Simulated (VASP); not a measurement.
# CsI: a GW gap and what it depends on, part 2 of 2

How far does the GW correction to the gap of CsI depend on the settings? The starting structure is a measured crystal structure from the Crystallography Open Database. Cell and atoms stay as given.

VASP 6.6.1.

Results so far: G0W0 (response cutoff 100 eV, 3×3×3 mesh) 5.73 eV; G0W0 (response cutoff 160 eV, 3×3×3 mesh) 5.85 eV; G0W0 (response cutoff 240 eV, 3×3×3 mesh) 5.89 eV.

## (5) GW0 with iterated eigenvalues (response cutoff 160 eV, 3×3×3 mesh)

Level of this step: evGW0 on LDA; plane waves and PAW (Cs_sv_GW, I_GW) (VASP).

It reads the orbitals and their derivatives (WAVECAR and WAVEDER) of a run with the empty bands, which follows a ground-state run; neither is shown.

Contents of INCAR:

```
SYSTEM = CsI
PREC = Accurate
ENCUT = 300
ISMEAR = 0
SIGMA = 0.01
LREAL = .FALSE.
GGA = CA
NBANDS = 440
ALGO = EVGW0
NELMGW = 4
ENCUTGW = 160
NOMEGA = 40
PRECFOCK = Fast
NBANDSGW = 16
LWAVE = .FALSE.
LCHARG = .FALSE.
```

Contents of POSCAR:

```
CsI
1.0
    4.5667000000      0.0000000000      0.0000000000
    0.0000000000      4.5667000000      0.0000000000
    0.0000000000      0.0000000000      4.5667000000
Cs I
1 1
Direct
    0.0000000000      0.0000000000      0.0000000000
    0.5000000000      0.5000000000      0.5000000000
```

Contents of KPOINTS:

```
Automatic mesh
0
Gamma
3 3 3
0 0 0
```

Potentials, in the order of the species: Cs_sv_GW and I_GW (LDA family, release 64).

Command:

```bash
$ mpirun -np 4 vasp_std
```

The log of the run:

```text
[banner, memory and clock lines left out]
running    4 mpi-ranks, on    1 nodes
[...]
[... a notice as in an earlier step ...]

 LDA part: xc-table for (Slater(with rela. corr.)+CA(PZ))
 , standard interpolation
 found WAVECAR, reading the header
 POSCAR, INCAR and KPOINTS ok, starting setup
[...]
reading WAVECAR
 the WAVECAR file was read successfully
 initial charge from wavefunction
 available memory per node:    179.72 GB, setting MAXMEM to    184035

 The Fermi energy was updated, please check that it is located mid-gap
 values below the HOMO (VB) or above the LUMO (CB) will cause erroneous energies
 E-fermi :   3.0801

 calculate exact exchange contribution
 the WAVEDER file was read successfully
energies w=
    0.000    0.000    0.855    0.000    1.704    0.000    2.544    0.000
    3.371    0.000    4.182    0.000    4.975    0.000    5.751    0.000
    6.509    0.000    7.253    0.000    7.983    0.000    8.702    0.000
[...]
calculate QP shifts <psi_nk| G(iteration)W_0 |psi_nk>: iteration 3
 allocating  10 responsefunctions rank=   464
 shmem allocating  40 responsefunctions rank=   464
 response function shared by NCSHMEM nodes    1
 Doing           10  frequencies on each core in blocks of           40
NQ=   1    0.0000    0.0000    0.0000,
|.........|.........|.........|.........|.........|.........|.........|.........
 performed        242000 updates of chi_q(r,r)
 total number of BLAS operations        413.05 Gflops
NQ=   2    0.3333    0.0000    0.0000,
|.........|.........|.........|.........|.........|.........|.........|.........
 performed        667000 updates of chi_q(r,r)
 total number of BLAS operations       1054.94 Gflops
NQ=   3    0.3333    0.3333    0.0000,
|.........|.........|.........|.........|.........|.........|.........|.........
 performed       1149000 updates of chi_q(r,r)
 total number of BLAS operations       1775.01 Gflops
NQ=   4    0.3333    0.3333    0.3333,
|.........|.........|.........|.........|.........|.........|.........|.........
 performed       1574000 updates of chi_q(r,r)
 total number of BLAS operations       2428.79 Gflops
 resolving degeneracies of screened two electron integrals

 calculate QP shifts <psi_nk| G(iteration)W_0 |psi_nk>: iteration 4
 entering main loop
```

Elapsed: 3.3 min, on 4 MPI ranks of AMD EPYC 7R43, shared host; peak memory 1.4 GiB.

OUTCAR, selected parts (step 5):

```text
 QP shifts <psi_nk| G(iteration)W_0 |psi_nk>: iteration 2
 k-point   1 :       0.0000    0.0000    0.0000
  band No. old QP-enery  QP-energies   sigma(KS)   T+V_ion+V_H  V^pw_x(r,r')   Z            occupation Imag(sigma)
    ...
      5      -7.5038      -7.8259     -15.2518       7.3353     -17.3928       0.7804       2.0000       0.0720
      6      -0.0875      -0.3045     -12.8969      12.5291     -14.1582       0.7741       2.0000       0.0902
      7      -0.0875      -0.3045     -12.8969      12.5291     -14.1582       0.7741       2.0000       0.0902
      8      -0.0875      -0.3045     -12.8969      12.5291     -14.1582       0.7741       2.0000       0.0902
      9       5.7606       5.8697      -6.6120      12.5056      -3.2258       0.8205       0.0000      -0.0924
     10       6.1155       6.2206      -6.3710      12.6152      -3.0594       0.8165       0.0000      -0.0995
     11       6.1155       6.2206      -6.3710      12.6152      -3.0594       0.8165       0.0000      -0.0995
     12      10.1847      10.3234      -7.9002      18.2600      -4.0171       0.7920       0.0000      -0.1216
    ...

 QP shifts <psi_nk| G(iteration)W_0 |psi_nk>: iteration 3
 k-point   1 :       0.0000    0.0000    0.0000
  band No. old QP-enery  QP-energies   sigma(KS)   T+V_ion+V_H  V^pw_x(r,r')   Z            occupation Imag(sigma)
    ...
      5      -7.8259      -7.8881     -15.2410       7.3353     -17.3928       0.7796       2.0000       0.0709
      6      -0.3045      -0.3432     -12.8837      12.5291     -14.1582       0.7731       2.0000       0.0908
      7      -0.3045      -0.3432     -12.8837      12.5291     -14.1582       0.7731       2.0000       0.0908
      8      -0.3045      -0.3432     -12.8837      12.5291     -14.1582       0.7731       2.0000       0.0908
      9       5.8697       5.8814      -6.6216      12.5056      -3.2258       0.8201       0.0000      -0.0923
     10       6.2206       6.2336      -6.3787      12.6152      -3.0594       0.8171       0.0000      -0.0990
     11       6.2206       6.2336      -6.3787      12.6152      -3.0594       0.8171       0.0000      -0.0990
     12      10.3234      10.3398      -7.9159      18.2600      -4.0171       0.7907       0.0000      -0.1234
    ...

 QP shifts <psi_nk| G(iteration)W_0 |psi_nk>: iteration 4
 k-point   1 :       0.0000    0.0000    0.0000
  band No. old QP-enery  QP-energies   sigma(KS)   T+V_ion+V_H  V^pw_x(r,r')   Z            occupation Imag(sigma)
    ...
      5      -7.8881      -7.9005     -15.2393       7.3353     -17.3928       0.7796       2.0000       0.0707
      6      -0.3432      -0.3505     -12.8818      12.5291     -14.1582       0.7731       2.0000       0.0909
      7      -0.3432      -0.3505     -12.8818      12.5291     -14.1582       0.7731       2.0000       0.0909
      8      -0.3432      -0.3505     -12.8818      12.5291     -14.1582       0.7731       2.0000       0.0909
      9       5.8814       5.8823      -6.6230      12.5056      -3.2258       0.8201       0.0000      -0.0922
     10       6.2336       6.2349      -6.3800      12.6152      -3.0594       0.8171       0.0000      -0.0988
     11       6.2336       6.2349      -6.3800      12.6152      -3.0594       0.8171       0.0000      -0.0988
     12      10.3398      10.3415      -7.9181      18.2600      -4.0171       0.7905       0.0000      -0.1237
    ...

[... 3 parts as in an earlier step ...]

[... 1 further part left out ...]
[key lines of the parts left out:]
E-fermi :   3.0801
```

GW0 with iterated eigenvalues (response cutoff 160 eV, 3×3×3 mesh): the quasiparticle gap on this mesh is 6.233 eV, +2.614 eV from the LDA gap on the same points, with 440 bands.

## (6) G0W0 (response cutoff 100 eV, 3×3×3 mesh, 8 empty bands)

It reads the orbitals and their derivatives (WAVECAR and WAVEDER) of a run with the empty bands, which follows a ground-state run; neither is shown.

INCAR: that of step 5 with these lines changed.

```diff
@@ -7,6 +7,6 @@
 GGA = CA
-NBANDS = 440
+NBANDS = 16
 ALGO = EVGW0
-NELMGW = 4
-ENCUTGW = 160
+NELMGW = 1
+ENCUTGW = 100
 NOMEGA = 40
```

POSCAR is that of step 5.

KPOINTS is that of step 5.

Command:

```bash
$ mpirun -np 4 vasp_std
```

The log of the run:

```text
[banner, memory and clock lines left out]
running    4 mpi-ranks, on    1 nodes
[...]
[... a notice as in an earlier step ...]

 LDA part: xc-table for (Slater(with rela. corr.)+CA(PZ))
 , standard interpolation
 found WAVECAR, reading the header
 POSCAR, INCAR and KPOINTS ok, starting setup
[...]
reading WAVECAR
 the WAVECAR file was read successfully
 initial charge from wavefunction
 available memory per node:    178.71 GB, setting MAXMEM to    183001

 The Fermi energy was updated, please check that it is located mid-gap
 values below the HOMO (VB) or above the LUMO (CB) will cause erroneous energies
 E-fermi :   3.0801

 calculate exact exchange contribution
 the WAVEDER file was read successfully
energies w=
    0.000    0.000    0.852    0.000    1.699    0.000    2.537    0.000
    3.362    0.000    4.170    0.000    4.962    0.000    5.735    0.000
    6.492    0.000    7.233    0.000    7.962    0.000    8.680    0.000
[...]
min. memory requirement per mpi rank     98.3 MB, per node    393.4 MB

 allocating  10 responsefunctions rank=   220
 shmem allocating  40 responsefunctions rank=   220
 response function shared by NCSHMEM nodes    1
 Doing           10  frequencies on each core in blocks of           40
NQ=   1    0.0000    0.0000    0.0000,
|.........|.........|.........|.........|.........|.........|.........|.........
 performed          5000 updates of chi_q(r,r)
 total number of BLAS operations          1.81 Gflops
NQ=   2    0.3333    0.0000    0.0000,
|.........|.........|.........|.........|.........|.........|.........|.........
 performed         17000 updates of chi_q(r,r)
 total number of BLAS operations          6.52 Gflops
NQ=   3    0.3333    0.3333    0.0000,
|.........|.........|.........|.........|.........|.........|.........|.........
 performed         31000 updates of chi_q(r,r)
 total number of BLAS operations         11.58 Gflops
NQ=   4    0.3333    0.3333    0.3333,
|.........|.........|.........|.........|.........|.........|.........|.........
 performed         43000 updates of chi_q(r,r)
 total number of BLAS operations         15.91 Gflops
 resolving degeneracies of screened two electron integrals

 calculate QP shifts <psi_nk| G(iteration)W_0 |psi_nk>: iteration 1
 entering main loop
```

It took 5 s on 4 MPI ranks; peak memory 0.56 GiB; 17 s of CPU time.

Parts of OUTCAR (step 6):

```text
 QP shifts <psi_nk| G(iteration)W_0 |psi_nk>: iteration 1
 for sc-GW calculations column KS-energies equals QP-energies in previous step
 and V_xc(KS)=  KS-energies - (<T + V_ion + V_H > + <T+V_H+V_ion>^1  + <V_x>^1)
 k-point   1 :       0.0000    0.0000    0.0000
  band No.  KS-energies  QP-energies   sigma(KS)   V_xc(KS)     V^pw_x(r,r')   Z            occupation Imag(sigma)
    ...
      5      -5.6768      -6.8788     -14.5162     -13.0121     -17.3928       0.7992       2.0000       0.1476
      6       1.2707       1.0631     -11.5183     -11.2584     -14.1582       0.7987       2.0000       0.1195
      7       1.2707       1.0631     -11.5183     -11.2584     -14.1582       0.7987       2.0000       0.1195
      8       1.2707       1.0631     -11.5183     -11.2584     -14.1582       0.7987       2.0000       0.1195
      9       4.8896       6.8899      -5.2279      -7.6160      -3.2258       0.8376       0.0000      -0.0827
     10       5.3211       7.2194      -5.0180      -7.2941      -3.0594       0.8340       0.0000      -0.0838
     11       5.3211       7.2194      -5.0180      -7.2941      -3.0594       0.8340       0.0000      -0.0838
     12       9.0442      12.0025      -5.6794      -9.2159      -4.0171       0.8365       0.0000      -0.0918
    ...

[... 1 part as in an earlier step ...]

[... 2 further parts left out ...]
[key lines of the parts left out:]
E-fermi :   3.0801
```

G0W0 (response cutoff 100 eV, 3×3×3 mesh, 8 empty bands): the quasiparticle gap on this mesh is 5.827 eV, +2.208 eV from the LDA gap on the same points, with 16 bands.

## (7) Comparison

```csv
run,LDA gap on the mesh (eV),GW gap (eV),correction (eV),bands
"G0W0 (response cutoff 100 eV, 3×3×3 mesh)",3.619,5.727,2.108,220
"G0W0 (response cutoff 160 eV, 3×3×3 mesh)",3.619,5.848,2.229,440
"G0W0 (response cutoff 240 eV, 3×3×3 mesh)",3.619,5.886,2.267,808
"GW0 with iterated eigenvalues (response cutoff 160 eV, 3×3×3 mesh)",3.619,6.233,2.614,440
"G0W0 (response cutoff 100 eV, 3×3×3 mesh, 8 empty bands)",3.619,5.827,2.208,16
```

## (8) Results

* gap, G0W0 (response cutoff 100 eV, 3×3×3 mesh): 5.727 eV
* gap, G0W0 (response cutoff 160 eV, 3×3×3 mesh): 5.848 eV
* gap, G0W0 (response cutoff 240 eV, 3×3×3 mesh): 5.886 eV
* gap, GW0 with iterated eigenvalues (response cutoff 160 eV, 3×3×3 mesh): 6.233 eV
* gap, G0W0 (response cutoff 100 eV, 3×3×3 mesh, 8 empty bands): 5.827 eV

**Reading.** The correction to the LDA gap of CsI is +2.108 eV at a response cutoff of 100 eV, +2.229 eV at a response cutoff of 160 eV, +2.267 eV at a response cutoff of 240 eV. The number of bands rises with the cutoff. Iterating the eigenvalues in G raises the gap by +0.385 eV. With 8 empty bands alone, a slip made on purpose, the correction is +2.208 eV against +2.108 eV. Errors of the two band edges can cancel in a gap, so a value close to the better runs would prove nothing. Spin-orbit coupling is left out, which with elements this heavy can change the gap by tenths of an eV or more. From a response cutoff of 160 to 240 eV the correction still moves by +0.038 eV, so cutoff and bands aren't shown to be converged. The LDA gap along the bands, from another run on this structure, is 3.537 eV. On the 3×3×3 mesh it is 3.619 eV, so this mesh misses the band edges. Further runs on this material are not shown.

## Rerun on a finer frequency grid

The main run discussed here is shown in an earlier part, not in this one.

The frequency grid of the run of G0W0 on LDA for CsI with 440 bands and a gap of 5.848 eV drew no warning, which doesn't mean that it is fine enough. NOMEGA = 40 has to cover frequencies up to 200 eV, and near 10 eV its points are 0.71 eV apart. A coarse grid also brings a wide broadening, because the default CSHIFT goes as OMEGAMAX/NOMEGA, and that shifts the quasiparticle levels.

The rerun takes more frequencies, sets the end of the grid's dense part (OMEGAMAX), and fixes CSHIFT so that grid and broadening can be tested one at a time. After a fresh ground state and empty bands, the GW step runs with these changes:

```diff
-NOMEGA = 40
+NOMEGA = 384
+MAXMEM = 1400
+OMEGAMAX = 30
+CSHIFT = 0.2
```

MAXMEM only caps each rank's memory. Started by `mpirun -np 11 vasp_std`, it gives these band edges in OUTCAR:

```text
 k-point   1 :       0.0000    0.0000    0.0000
  band No.  KS-energies  QP-energies   sigma(KS)   V_xc(KS)     V^pw_x(r,r')   Z            occupation Imag(sigma)
    ...
      8       1.2707      -0.0601     -12.9659     -11.2584     -14.1582       0.7793       2.0000       0.0112
      9       4.8896       5.7487      -6.5747      -7.6160      -3.2258       0.8251       0.0000      -0.0428
```

All runs of the test:

| run | NOMEGA | OMEGAMAX (eV) | CSHIFT (eV) | spacing near 10 eV (eV) | gap (eV) | wall time |
| --- | --- | --- | --- | --- | --- | --- |
| first run | 40 | default | default | 0.71 | 5.848 | 52 s |
| the same again | 40 | default | default | 0.71 | 5.848 | 30 s |
| test | 192 | 30 | 0.4 | 0.30 | 5.816 | 62 s |
| test | 192 | 30 | 0.2 | 0.30 | 5.822 | 68 s |
| rerun | 384 | 30 | 0.2 | 0.15 | 5.809 | 1.8 min |

Doubling the grid from 192 to 384 points moves the gap by 14 meV. Halving the broadening from 0.4 to 0.2 eV moves it by 6 meV. That leaves about 0.02 eV of doubt from the frequency integration. Differences are taken before rounding. The first run was on 4 MPI ranks of AMD EPYC 7R43 (Zen 3), shared host. The new runs used another build of VASP 6.6.1, on 11 MPI ranks of AMD EPYC (Zen 4) in a virtual machine, shared host.

Each of these GW runs was repeated in this way:

| run | first gap (eV) | rerun (eV) | change (eV) | NOMEGA | last doubling (eV) | wall time, on various hosts |
| --- | --- | --- | --- | --- | --- | --- |
| G0W0 on LDA, 16 bands, ENCUTGW 100 eV (step 6) | 5.827 | 5.821 | -0.006 | 40 → 384 | +0.005 | 5 s (4 ranks) → 22 s (4 ranks) |
| G0W0 on LDA, 220 bands, ENCUTGW 100 eV | 5.727 | 5.698 | -0.028 | 40 → 384 | -0.003 | 18 s (4 ranks) → 24 s (4 ranks) |
| G0W0 on LDA, 440 bands, ENCUTGW 160 eV | 5.848 | 5.809 | -0.039 | 40 → 384 | -0.014 | 52 s (4 ranks) → 1.8 min (11 ranks) |
| evGW0 on LDA, 440 bands, ENCUTGW 160 eV (step 5) | 6.233 | 6.202 | -0.031 | 40 → 384 | +0.002 | 3.3 min (4 ranks) → 9.5 min (11 ranks) |
| G0W0 on LDA, 808 bands, ENCUTGW 240 eV | 5.886 | 5.856 | -0.029 | 40 → 384 | +0.001 | 3.3 min (4 ranks) → 5.6 min (8 ranks) |

The coarse grids put every gap too high, by 0.01 to 0.04 eV. The reruns' values replace them. The error isn't the same in every run: differences between these gaps change by up to 0.03 eV, so comparisons between the runs should be read from the reruns too. Anything else that rests on VASP's first quasiparticle levels still carries the first grid's error. Convergence in the bands, the response cutoff and the k mesh is a separate matter, which this test doesn't settle.

[Lines on the potential files, build, host, timing and source positions are cut from VASP's logs without a mark.]

[Logs are printed without paths, hosts, clocks, repeated set-up lines and the standing remarks that a program may print on its own settings, such as how far it seeks lower states.]

[Hosts, paths, dates, database ids (printed as entryN), source tags and the programs' standing remarks are cut or masked in the printed files.]
